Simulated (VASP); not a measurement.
**Ba3Sn: a set of VASP runs**

Several runs on Ba3Sn, each with its own level, job or cell. The steps: relaxation of the start cell, reference run, relaxation driven by ASE (revPBE + D3) and BFGS in ASE (PW91 + D4, cell compressed). The cell is invented: it takes the structure of a Materials Project entry for Ca3Sn (space group 221 there), with some of its atoms replaced by other elements, volume scaled by an estimate. It may not be a known or stable phase.

Calculated with VASP 6.6.1; PBE; plane waves and PAW (Ba_sv, Sn_d), in the first sound run; inputs show where later runs differ.

Most raw output is cut from this account.

The structure was built from a prototype and need not be the compound's stable phase.

## Step 1: Starting point

Before any relaxation, the start is as follows. Symmetry: Pm-3m, No. 221, cubic system. Conventional cell: a = 5.634 Å, b = 5.634 Å, c = 5.634 Å, α = 90.00°, β = 90.00°, γ = 90.00°. Nearest to Ba lie 8 Ba at 3.98 Å and 4 Sn at 3.98 Å. Sn has 12 Ba at 3.98 Å nearest. It derives from Ca3Sn. It takes the structure of a Materials Project entry for Ca3Sn (space group 221 there), with some of its atoms replaced by other elements, volume scaled by an estimate. Farther neighbours are not listed.

## Step 2: Relaxation of the start cell

Properties are meant for the cell that this level of theory prefers, so cell and atoms are relaxed first (ISIF = 3) until forces and stress are small; EDIFFG sets the threshold. PBE, the usual starting point, adds the gradient of the density.

INCAR reads:

```
SYSTEM = Ba3Sn
PREC = Accurate
ENCUT = 400
EDIFF = 1E-06
NELM = 100
ISMEAR = -1
SIGMA = 0.05
LREAL = .FALSE.
ALGO = Normal
GGA = PE
LORBIT = 11
LWAVE = .FALSE.
LCHARG = .FALSE.
KPAR = 2
IBRION = 2
NSW = 60
ISIF = 3
EDIFFG = -0.01
```

POSCAR reads:

```
Ba3Sn
1.0
    5.6340810000      0.0000000000      0.0000000000
    0.0000000000      5.6340810000      0.0000000000
    0.0000000000      0.0000000000      5.6340810000
Ba Sn
3 1
Direct
    0.0000000000      0.5000000000      0.5000000000
    0.5000000000      0.0000000000      0.5000000000
    0.5000000000      0.5000000000      0.0000000000
    0.0000000000      0.0000000000      0.0000000000
```

KPOINTS reads:

```
Automatic mesh
0
Gamma
4 4 4
0 0 0
```

PAW data sets: Ba_sv and Sn_d (PBE family, release 64).

Started as:

```sh
$ mpirun -np 2 vasp_std
```

Wall time 2.3 min (2 MPI ranks of AMD EPYC 7R43, shared host); peak memory 0.43 GiB; 3.1 min of CPU time.

The k-mesh is coarse for a metal. Harder data sets than Ba_sv exist (the GW ones), and pressures, volumes and forces can shift noticeably with them. The run keeps the 48 symmetry operations of its start, so it cannot find a distortion of lower symmetry.

Step by step:

| step | energy less that of the first step (eV) | largest force (eV/Å) | pressure (GPa) | volume (Å³) |
| --- | --- | --- | --- | --- |
| 1 | 0.0000 | 0.0000 | -0.21 | 178.84 |
| 2 | -0.0012 | 0.0000 | -0.06 | 177.36 |
| 3 | -0.0013 | 0.0000 | -0.01 | 176.86 |

| conventional cell, symmetrised | before | after | change |
| --- | --- | --- | --- |
| a (Å) | 5.634 | 5.613 | -0.4 % |
| b (Å) | 5.634 | 5.613 | -0.4 % |
| c (Å) | 5.634 | 5.613 | -0.4 % |
| volume (Å³/atom) | 44.71 | 44.22 | -1.1 % |

Final coordinates:

```
Ba Sn
1.0
     5.61320    0.00000    0.00000
     0.00000    5.61320    0.00000
     0.00000    0.00000    5.61320
Ba Sn
3 1
Direct
  0.00000 0.50000 0.50000
  0.50000 0.00000 0.50000
  0.50000 0.50000 0.00000
  0.00000 0.00000 0.00000
```

This step gave:

```
electrons                              : 44
bands                                  : 26
irreducible k-points                   : 10
symmetry operations                    : 48
free energy (TOTEN)                    : -10.93 eV
energy at zero smearing                : -10.93 eV
Fermi energy                           : 3.258 eV
pressure                               : -0.008194 GPa
metallic, judged on the points sampled : yes
SCF cycles over all ionic steps        : 29
```

It ends with forces that vanish by symmetry and a pressure of -0.01 GPa.

## Step 3: Reference run

A single point gives energy, forces and stress at these settings.

Edit INCAR of step 2 so:

```diff
@@ -14,5 +14,2 @@
 KPAR = 2
-IBRION = 2
-NSW = 60
-ISIF = 3
-EDIFFG = -0.01
+ISIF = 2
```

POSCAR reads:

```
Ba3Sn
1.0
    5.6131968006      0.0000000000      0.0000000000
    0.0000000000      5.6131968006      0.0000000000
    0.0000000000      0.0000000000      5.6131968006
Ba Sn
3 1
Direct
    0.0000000000      0.5000000000      0.5000000000
    0.5000000000      0.0000000000      0.5000000000
    0.5000000000      0.5000000000      0.0000000000
    0.0000000000      0.0000000000      0.0000000000
```

KPOINTS is that of step 2.

Started as:

```sh
$ mpirun -np 2 vasp_std
```

Run time: 57 s. Hardware: 2 MPI ranks; peak memory 0.42 GiB.

This step gave:

* SCF cycles: 12
* pressure: -0.006308 GPa

The pressure is -0.01 GPa and the largest force 0.000 eV/Å.

## Step 4: Relaxation driven by ASE (revPBE + D3)

This step: revPBE with D3, spin-polarised from a ferrimagnetic start; plane waves and PAW (Ba_sv, Sn_d); invented cell (VASP 6.6.1).

Here ASE drives the relaxation and calls VASP for forces and stress at each step. revPBE by itself binds more weakly than PBE and expands cells; dispersion terms fitted to it are the larger for that. A dispersion term adds the long-range attraction that semilocal functionals lack. D3 makes the C6 coefficients depend on coordination; zero damping switches the term off at short range.

run.py reads:

```python
import numpy as np
from ase.calculators.vasp import Vasp
from ase.io import read
from ase.optimize import BFGS
from ase.filters import FrechetCellFilter

atoms = read('Ba3Sn.cif')

calc = Vasp(
    xc='revpbe',
    pp='PBE',
    prec='Accurate',
    encut=400,
    ediff=1e-06,
    nelm=100,
    ismear=-1,
    sigma=0.02,
    lreal=False,
    algo='Normal',
    ivdw=11,
    ispin=2,
    lorbit=11,
    lwave=False,
    lcharg=False,
    kpar=2,
    isif=2,
    pp_version='64',
    setups={'Ba': '_sv', 'Sn': '_d'},
    kpts=(4, 4, 4),
    gamma=True,
    txt='vasp.out',
    magmom=[0.5, -0.25, 0.5, 0.0],
)
atoms.calc = calc

BFGS(FrechetCellFilter(atoms)).run(fmax=0.02, steps=30)
print("cell (A, degrees):", np.round(atoms.cell.cellpar(), 4))
print("volume (A^3):", round(atoms.get_volume(), 4))
print("energy (eV):", round(atoms.get_potential_energy(), 6))
print("Fermi level (eV):", round(calc.get_fermi_level(), 4))
print("forces (eV/A):")
print(np.round(atoms.get_forces(), 4))
print("stress (GPa, Voigt, tension positive):", np.round(atoms.get_stress() * 160.21766, 3))
print("magnetic moment (muB):", round(atoms.get_magnetic_moment(), 3))
```

Ba3Sn.cif reads:

```cif
data_Ba3Sn
_cell_length_a 5.61319680
_cell_length_b 5.61319680
_cell_length_c 5.61319680
_cell_angle_alpha 90.00000000
_cell_angle_beta 90.00000000
_cell_angle_gamma 90.00000000
_space_group_name_H-M_alt 'P1'
_space_group_name_Hall 'P 1'
_space_group_IT_number 1
loop_
_space_group_symop_operation_xyz
'x,y,z'
loop_
_atom_site_label
_atom_site_type_symbol
_atom_site_symmetry_multiplicity
_atom_site_Wyckoff_symbol
_atom_site_fract_x
_atom_site_fract_y
_atom_site_fract_z
_atom_site_occupancy
Ba1 Ba 1 a 0.0000000000 0.5000000000 0.5000000000 1
Ba2 Ba 1 a 0.5000000000 0.0000000000 0.5000000000 1
Ba3 Ba 1 a 0.5000000000 0.5000000000 0.0000000000 1
Sn1 Sn 1 a 0.0000000000 0.0000000000 0.0000000000 1
```

Started as:

```sh
$ export ASE_VASP_COMMAND="mpirun -np 2 vasp_std"
$ python run.py
```

Elapsed: 9.2 min, on 2 MPI ranks; peak memory 0.51 GiB; 12 min of CPU time.

The PAW data sets were made with PBE, which is usual practice but a small mismatch for other functionals.

This step gave:

```yaml
optimizer_steps: 2
volume_after_bfgs: 43.76 Å³/atom
```

## Step 5: BFGS in ASE (PW91 + D4, cell compressed)

This step: PW91 with D4; plane waves and PAW (Ba_sv, Sn_d); invented cell (VASP 6.6.1).

Here ASE drives the relaxation and calls VASP for forces and stress at each step. PW91 is the forerunner of PBE and gives much the same. D4 lets the coefficients depend on atomic charges too.

Edit run.py of step 4 so:

```diff
@@ -6,6 +6,5 @@
 
-atoms = read('Ba3Sn.cif')
+atoms = read('structure.vasp')
 
 calc = Vasp(
-    xc='revpbe',
     pp='PBE',
@@ -15,8 +14,12 @@
     nelm=100,
-    ismear=-1,
-    sigma=0.02,
+    ismear=2,
+    sigma=0.2,
     lreal=False,
     algo='Normal',
-    ivdw=11,
-    ispin=2,
+    gga='91',
+    ivdw=13,
+    vdw_s6=1.0,
+    vdw_s8=0.77283111,
+    vdw_a1=0.39581542,
+    vdw_a2=4.93405761,
     lorbit=11,
@@ -31,3 +34,2 @@
     txt='vasp.out',
-    magmom=[0.5, -0.25, 0.5, 0.0],
 )
@@ -43,2 +45 @@
 print("stress (GPa, Voigt, tension positive):", np.round(atoms.get_stress() * 160.21766, 3))
-print("magnetic moment (muB):", round(atoms.get_magnetic_moment(), 3))
```

structure.vasp reads:

```
Ba3Sn
1.0
    5.3790365224      0.0000000000      0.0000000000
    0.0000000000      5.3790365224      0.0000000000
    0.0000000000      0.0000000000      5.3790365224
Ba Sn
3 1
Direct
    0.0000000000      0.5000000000      0.5000000000
    0.5000000000      0.0000000000      0.5000000000
    0.5000000000      0.5000000000      0.0000000000
    0.0000000000      0.0000000000      0.0000000000
```

The job ended after 2.8 min (2 MPI ranks; peak memory 0.36 GiB; 4 min of CPU time).

This step gave:

| Property | Result |
| --- | --- |
| optimizer steps | 3 |
| volume after bfgs | 42.59 Å³/atom |

## Step 6: What came out

| Item | Value |
| --- | --- |
| relaxed volume (PBE, 4×4×4 mesh) | 44.22 Å³/atom |
| relaxed conventional cell a, b, c (PBE, 4×4×4 mesh) | 5.613, 5.613, 5.613 Å |
| space group after relaxing, within 0.02 Å (held by the run) (PBE, 4×4×4 mesh) | Pm-3m (No. 221) |
| pressure (PBE, 4×4×4 mesh) | -0.00631 GPa |
| volume after BFGS (revPBE + D3, 4×4×4 mesh, ferrimagnetic start) | 43.8 Å³/atom |
| volume after BFGS (PW91 + D4, 4×4×4 mesh, from a start with the cell compressed) | 42.6 Å³/atom |

In words: Total energies from different functionals or data sets have different zeros and can't be compared. Relaxation of the start cell: The cell shrank by 1.1 % in volume. Spin-orbit coupling is left out, and with elements this heavy it would split and shift bands near the Fermi level. The k-sampling is coarse for a metal, so the Fermi level, moments, pressures and the shape of the cell carry errors. No search among competing phases was made. All values are for a static lattice at zero temperature.

## A check: too few bands

The log of the single point in step 3 has this warning:

```text
 -----------------------------------------------------------------------------
|                                                                             |
|               ----> ADVICE to this user running VASP <----                  |
|                                                                             |
|     Your highest band is occupied at some k-points! Unless you are          |
|     performing a calculation for an insulator or semiconductor, without     |
|     unoccupied bands, you have included TOO FEW BANDS!! Please increase     |
|     the parameter NBANDS in file INCAR to ensure that the highest band      |
|     is unoccupied at all k-points. It is always recommended to include      |
|     a few unoccupied bands to accelerate the convergence of                 |
|     molecular-dynamics runs (even for insulators or semiconductors),        |
|     since the presence of unoccupied bands improves wavefunction            |
|     prediction and helps to suppress 'band-crossings'.                      |
|                                                                             |
 -----------------------------------------------------------------------------
```

With 26 bands, the top one's occupation isn't zero at some k points. With no empty band above it, the run can't tell whether further states should be occupied. If they should, the Fermi level and all that follows from it are off.

The rerun has more bands. Changes to INCAR:

```diff
+NBANDS = 48
```

Started by `mpirun -np 2 vasp_std`, it ends with:

```text
DAV:  10    -0.109341238606E+02   -0.16944E-03   -0.14761E-04  1160   0.449E-02    0.113E-02
DAV:  11    -0.109341236975E+02    0.16308E-06   -0.12082E-05  1200   0.176E-02    0.472E-03
DAV:  12    -0.109341232444E+02    0.45313E-06   -0.78813E-07   960   0.305E-03
   1 F= -.10934123E+02 E0= -.10928377E+02  d E =-.114915E-01
```

The runs side by side:

| run | bands | energy (eV) | Fermi energy (eV) | wall time |
| --- | --- | --- | --- | --- |
| first run | 26 | -10.9284 | 3.258 | 57 s |
| the same again | 26 | -10.9284 | 3.258 | 13 s |
| test | 40 | -10.9284 | 3.258 | 22 s |
| rerun | 48 | -10.9284 | 3.258 | 26 s |

The last two rows agree within 0.001 eV, so these results are converged in this setting to about that. The warning on the bands is gone from the rerun's log. The first run was on 2 MPI ranks of AMD EPYC 7R43 (Zen 3), shared host. The new runs used another build of VASP 6.6.1, on 2 MPI ranks of AMD EPYC (Zen 3) in a virtual machine, shared host.

The same test was made on these other runs of the study:

| run | quantity | first | rerun | wall time, on various hosts |
| --- | --- | --- | --- | --- |
| PBE cell relaxation (step 2) | Fermi energy (eV) | 3.258 | 3.258 | 2.3 min (2 ranks) → 57 s (2 ranks) |
|  | volume (Å³/atom) | 44.215 | 44.210 |  |

The tabulated results hardly change.

[Lines on the potential files, build, host, timing and source positions are cut from VASP's logs without a mark.]

[Logs are printed without paths, hosts, clocks, repeated set-up lines and the standing remarks that a program may print on its own settings, such as how far it seeks lower states.]

[Hosts, paths, dates, database ids (printed as entryN), source tags and the programs' standing remarks are cut or masked in the printed files.]

[In band tables of VASP the shares of atoms and orbitals are scaled to a sum of 1 inside the atoms' spheres.]
